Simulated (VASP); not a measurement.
# TiC (Fm-3m) in VASP: further runs

The runs below take TiC through single point, with PBEsol, LDA, PBE.

Everything below comes from runs of VASP 6.6.1. Logs are shortened: lines on timing, memory, paths and dates and some standing lists are left out, and cuts for length are marked.

## 1. The crystal as given

Symmetry: Fm-3m, No. 225, cubic system. Conventional cell: a = 4.319 Å, b = 4.319 Å, c = 4.319 Å, α = 90.00°, β = 90.00°, γ = 90.00°. Ti (site symmetry m-3m) has 6 C at 2.16 Å as nearest neighbours. C (site symmetry m-3m) has 6 Ti at 2.16 Å as nearest neighbours.

## 2. Single point, PBEsol

INCAR

```
SYSTEM = TiC
PREC = Accurate
ENCUT = 520
EDIFF = 1E-6
ISMEAR = -1
SIGMA = 0.05
LREAL = .FALSE.
LASPH = .TRUE.
NELM = 100
ALGO = Normal
ISIF = 2
LWAVE = .FALSE.
LCHARG = .FALSE.
GGA = PS
NBANDS = 15
KPAR = 4
```

KPOINTS

```
regular mesh
0
G
  12 12 12
  0 0 0
```

POSCAR

```
TiC
1.0
    0.0000000000      2.1593000000      2.1593000000
    2.1593000000      0.0000000000      2.1593000000
    2.1593000000      2.1593000000      0.0000000000
Ti C
1 1
Direct
    0.0000000000      0.0000000000      0.0000000000
    0.5000000000      0.5000000000      0.5000000000
```

Potentials or basis: VASP PAW PBE potentials, release 64 (Ti_sv, C).

Command:

```console
$ cat potpaw_PBE.64/Ti_sv/POTCAR potpaw_PBE.64/C/POTCAR > POTCAR
$ mpirun -np 4 vasp_std > vasp.out
```

OUTCAR:

```text
SYSTEM = TiC
   PREC = Accurate
   ENCUT = 520
   EDIFF = 1E-6
   ISMEAR = -1
   LREAL = .FALSE.
   LASPH = .TRUE.
   NELM = 100
   ISIF = 2
   GGA = PS

 ion  position               nearest neighbor table
   1  0.000  0.000  0.000-   2 2.16   2 2.16   2 2.16   2 2.16   2 2.16   2 2.16
   2  0.500  0.500  0.500-   1 2.16   1 2.16   1 2.16   1 2.16   1 2.16   1 2.16

  LATTYP: Found a face centered cubic cell.
 ALAT       =     4.3186000000

  Lattice vectors:

 A1 = (   0.0000000000,   2.1593000000,   2.1593000000)
 A2 = (   2.1593000000,   0.0000000000,   2.1593000000)
 A3 = (   2.1593000000,   2.1593000000,   0.0000000000)

Analysis of symmetry for initial positions (statically):
=====================================================================
 Subroutine PRICEL returns:
 Original cell was already a primitive cell.

 Routine SETGRP: Setting up the symmetry group for a
 face centered cubic supercell.

 Subroutine GETGRP returns: Found 48 space group operations
 (whereof 48 operations were pure point group operations)
 out of a pool of 48 trial point group operations.

The static configuration has the point symmetry O_h .

Analysis of symmetry for dynamics (positions and initial velocities):
=====================================================================
 Subroutine PRICEL returns:
 Original cell was already a primitive cell.

 Routine SETGRP: Setting up the symmetry group for a
 face centered cubic supercell.

 Subroutine GETGRP returns: Found 48 space group operations
 (whereof 48 operations were pure point group operations)
 out of a pool of 48 trial point group operations.

The dynamic configuration has the point symmetry O_h .

 Subroutine INISYM returns: Found 48 space group operations
 (whereof 48 operations are pure point group operations),
 and found     1 'primitive' translations

----------------------------------------------------------------------------------------

                                     Primitive cell

  volume of cell :      20.1358

  direct lattice vectors                    reciprocal lattice vectors
     0.000000000  2.159300000  2.159300000    -0.231556523  0.231556523  0.231556523
     2.159300000  0.000000000  2.159300000     0.231556523 -0.231556523  0.231556523
     2.159300000  2.159300000  0.000000000     0.231556523  0.231556523 -0.231556523

  length of vectors
     3.053711345  3.053711345  3.053711345     0.401067663  0.401067663  0.401067663

  position of ions in fractional coordinates (direct lattice)
     0.000000000  0.000000000  0.000000000
     0.500000000  0.500000000  0.500000000

  ion indices of the primitive-cell ions
   primitive index   ion index
                 1           1
                 2           2

----------------------------------------------------------------------------------------

 KPOINTS: regular mesh

Automatic generation of k-mesh.
 Grid dimensions read from file:
 generate k-points for:   12   12   12

 Generating k-lattice:

  Cartesian coordinates                     Fractional coordinates (reciprocal lattice)
    -0.019296377  0.019296377  0.019296377     0.083333333  0.000000000  0.000000000
     0.019296377 -0.019296377  0.019296377     0.000000000  0.083333333  0.000000000
     0.019296377  0.019296377 -0.019296377     0.000000000  0.000000000  0.083333333

  Length of vectors
     0.033422305  0.033422305  0.033422305

  Shift w.r.t. Gamma in fractional coordinates (k-lattice)
     0.000000000  0.000000000  0.000000000

 Subroutine IBZKPT returns following result:
 ===========================================

 Found     72 irreducible k-points:

 Following reciprocal coordinates:
            Coordinates               Weight
  0.000000  0.000000  0.000000      1.000000
  0.083333  0.000000  0.000000      8.000000
  0.166667  0.000000  0.000000      8.000000
  0.250000  0.000000  0.000000      8.000000
  0.333333  0.000000  0.000000      8.000000
  0.416667  0.000000  0.000000      8.000000
[... 16 lines left out ...]
  0.500000  0.166667  0.000000     24.000000
 -0.416667  0.166667  0.000000     24.000000
 [... further k-points ...]
   k-points           NKPTS =     72   k-points in BZ     NKDIM =     72   number of bands    NBANDS=     15
   number of dos      NEDOS =    301   number of ions     NIONS =      2
   total plane-waves  NPLWV =  13824
   dimension x,y,z NGX =    24 NGY =   24 NGZ =   24
   dimension x,y,z NGXF=    48 NGYF=   48 NGZF=   48
   ions per type =               1   1
   NGX,Y,Z   is equivalent  to a cutoff of  13.07, 13.07, 13.07 a.u.
   NGXF,Y,Z  is equivalent  to a cutoff of  26.13, 26.13, 26.13 a.u.
 SYSTEM =  TiC
   PREC   = accura    normal or accurate (medium, high low for compatibility)
   ISTART =      0    job   : 0-new  1-cont  2-samecut
   ICHARG =      2    charge: 1-file 2-atom 10-const
   ISPIN  =      1    spin polarized calculation?
   LNONCOLLINEAR =      F non collinear calculations
   LSORBIT =      F    spin-orbit coupling
   LASPH  =      T    aspherical Exc in radial PAW
   ENCUT  =  520.0 eV  38.22 Ry    6.18 a.u.   5.68  5.68  5.68*2*pi/ulx,y,z
   NELM   =    100;   NELMIN=  2; NELMDL= -5     # of ELM steps
   EDIFF  = 0.1E-05   stopping-criterion for ELM
[... 8 lines left out ...]
   TEBEG  =    0.0;   TEEND  =   0.0 temperature during run
   PSTRESS=    0.0 pullay stress
   NELECT =      16.0000    total number of electrons
   NUPDOWN=      -1.0000    fix difference up-down
   EMIN   =  10.00;   EMAX   =-10.00  energy-range for DOS
   EFERMI =   0.00;   METHOD = LEGACY
   ISMEAR =    -1;   SIGMA  =   0.05  broadening in eV -4-tet -1-fermi 0-gaus
   EFERMI_NEDOS =   21; number of points for ismear=-14 and -15
   IALGO  =     38    algorithm
   IMIX   =      4    mixing-type and parameters
     AMIX     =   0.40;   BMIX     =  1.00
     AMIX_MAG =   1.60;   BMIX_MAG =  1.00
  volume/ion in A,a.u.               =      10.07        67.94
  Fermi-wavevector in a.u.,A,eV,Ry     =   1.516323  2.865436 31.283015  2.299237
  Thomas-Fermi vector in A             =   2.625728
   LORBIT       =      0    0 simple, 1 ext, 2 COOP (PROOUT), +10 PAW based schemes
   GGA     = PS    functional components
   LHFCALC =     F    Hartree Fock is set to
   AEXX    =    0.0000 exact exchange contribution
   IVDW    =     0    specifies the selected vdW correction
   LEPSILON=     F    determine dielectric tensor
   LRPA    =     F    only Hartree local field effects (RPA)
 non-spin polarized calculation
  energy-cutoff  :      520.00
  volume of cell :       20.14
 maximum number of plane-waves:       560
   NGX = 11   NGY = 11   NGZ = 11

 number of electron      16.0000002 magnetization

 Free energy of the ion-electron system (eV)
  ---------------------------------------------------
  ext. energy  EPLUGINS =         0.00000000
  ---------------------------------------------------
  free energy    TOTEN  =       -19.79921616 eV

  energy without entropy =      -19.79682232  energy(sigma->0) =      -19.79801924

 E-fermi :   9.4328     XC(G=0): -12.9064

 val. band max:        9.3905438170   @ k =   0.5000   0.5000   0.0000
 cond. band min:       9.5092374304   @ k =   0.4167   0.3333   0.0000
 fundamental gap:      0.1186936134
 Fermi energy:         9.4328191042

 k-point     1 :       0.0000    0.0000    0.0000
  band No.  band energies     occupation
      1     -46.8985      2.00000
      2     -23.0203      2.00000
      3     -23.0203      2.00000
      4     -23.0203      2.00000
      5      -3.0029      2.00000
      6      10.0726      0.00001
      7      10.0726      0.00001
      8      10.0726      0.00001
      9      11.1218      0.00000
     10      11.1218      0.00000
     11      11.1218      0.00000
     12      11.1507      0.00000
     13      11.1507      0.00000
     14      20.0139      0.00000
     15      23.3682      0.00000

 k-point     2 :       0.0833    0.0000    0.0000
  band No.  band energies     occupation
      1     -46.8933      2.00000
      2     -23.0568      2.00000
      3     -23.0237      2.00000
      4     -23.0237      2.00000
      5      -2.8432      2.00000
      6       9.3688      1.56473
      7       9.6545      0.02346
      8       9.6545      0.02346
      9      10.4117      0.00000
     10      10.4117      0.00000
     11      11.4680      0.00000
     12      12.5121      0.00000
     13      12.5121      0.00000
     14      20.2864      0.00000
     15      23.4404      0.00000

 k-point     3 :       0.1667    0.0000    0.0000
  band No.  band energies     occupation
      1     -46.8791      2.00000
      2     -23.1554      2.00000
      3     -23.0330      2.00000
      4     -23.0330      2.00000
      5      -2.3820      2.00000
      6       8.0770      2.00000
      7       8.5990      2.00000
      8       8.5990      2.00000
      9      10.6852      0.00000
     10      10.6852      0.00000
     11      11.8759      0.00000
     12      13.9558      0.00000
     13      13.9558      0.00000
     14      20.7939      0.00000
     15      23.4678      0.00000

 k-point     4 :       0.2500    0.0000    0.0000
  band No.  band energies     occupation
      1     -46.8596      2.00000
      2     -23.2877      2.00000
      3     -23.0457      2.00000
      4     -23.0457      2.00000
      5      -1.6701      2.00000
      6       6.6430      2.00000
      7       7.6969      2.00000
      8       7.6969      2.00000
      9      11.1749      0.00000
     10      11.1749      0.00000
     11      12.2658      0.00000
     12      15.3413      0.00000
     13      15.3413      0.00000
     14      20.5548      0.00000
     15      23.8418      0.00000
[... 307 lines left out ...]
 k-point    22 :       0.4167    0.1667    0.0000
  band No.  band energies     occupation
      1     -46.8241      2.00000
      2     -23.4298      2.00000
      3     -23.1224      2.00000
      4     -23.1062      2.00000
      5      -0.4184      2.00000
      6       4.9496      2.00000
      7       6.7159      2.00000
      8       7.4156      2.00000
      9      10.9377      0.00000
     10      12.3969      0.00000
     11      13.2573      0.00000
     12      15.3249      0.00000
     13      16.7303      0.00000
     14      20.6248      0.00000
     15      24.4710      0.00000

 k-point    23 :       0.5000    0.1667    0.0000
  band No.  band energies     occupation
      1     -46.8140      2.00000
      2     -23.4859      2.00000
      3     -23.1479      2.00000
      4     -23.1028      2.00000
      5       0.1740      2.00000
      6       4.3054      2.00000
      7       6.4274      2.00000
      8       6.9610      2.00000
      9      11.6118      0.00000
     10      12.4834      0.00000
     11      13.3514      0.00000
     12      16.3152      0.00000
     13      16.6233      0.00000
     14      19.8380      0.00000
     15      23.9764      0.00000

 k-point    24 :      -0.4167    0.1667    0.0000
  band No.  band energies     occupation
      1     -46.8127      2.00000
      2     -23.4912      2.00000
      3     -23.1658      2.00000
      4     -23.0900      2.00000
      5       0.3340      2.00000
      6       4.1240      2.00000
      7       6.4390      2.00000
      8       6.7290      2.00000
      9      12.1689      0.00000
     10      12.2350      0.00000
     11      13.3125      0.00000
     12      16.1499      0.00000
     13      17.1427      0.00000
     14      19.4810      0.00000
     15      23.7283      0.00000

 [... further k-points ...]
[... 5 lines left out ...]
  --------------------------------------------------------------------------------------
  -------------------------------------------------------------------------------------
  Total       -0.5400223     -0.5400223     -0.5400223     -0.0000000      0.0000000     -0.0000000
  in kB      -42.9688099    -42.9688099    -42.9688099     -0.0000000      0.0000000     -0.0000000
  external PRESSURE =     -42.9688099 kB  Pullay stress =       0.0000000 kB

 VOLUME and BASIS-vectors are now :
 -----------------------------------------------------------------------------
  energy-cutoff  :      520.00
  volume of cell :       20.14
      direct lattice vectors                 reciprocal lattice vectors
     0.000000000  2.159300000  2.159300000    -0.231556523  0.231556523  0.231556523
     2.159300000  0.000000000  2.159300000     0.231556523 -0.231556523  0.231556523
     2.159300000  2.159300000  0.000000000     0.231556523  0.231556523 -0.231556523

 POSITION                                       TOTAL-FORCE (eV/Angst)
 -----------------------------------------------------------------------------------
      0.00000      0.00000      0.00000         0.000000      0.000000      0.000000
      2.15930      2.15930      2.15930        -0.000000     -0.000000     -0.000000
 -----------------------------------------------------------------------------------
    total drift:                                0.000000     -0.000000     -0.000000

  FREE ENERGIE OF THE ION-ELECTRON SYSTEM (eV)
  ---------------------------------------------------
  free  energy   TOTEN  =       -19.7992161632 eV

  energy  without entropy=      -19.7968223164  energy(sigma->0) =      -19.79801924
```

Run time: 8.3 s. Hardware: 4 MPI ranks of Intel Xeon Platinum 8259CL at 2.50GHz (Skylake/Cascade Lake), shared host; peak memory 0.14 GiB.

What came out:

| Property | Result |
| --- | --- |
| Free energy | -19.7992 eV |
| Pressure | -4.3 GPa |
| Band gap on the k mesh | none (metal or under the smearing width) |

Caveat: the PAW data sets were made with another functional, which shifts forces and pressure a little.

(Continued in part 2 of 3.)

The «fundamental gap» in VASP's log is the distance between the sampled levels on either side of the Fermi energy, which even a metal has on a finite mesh.
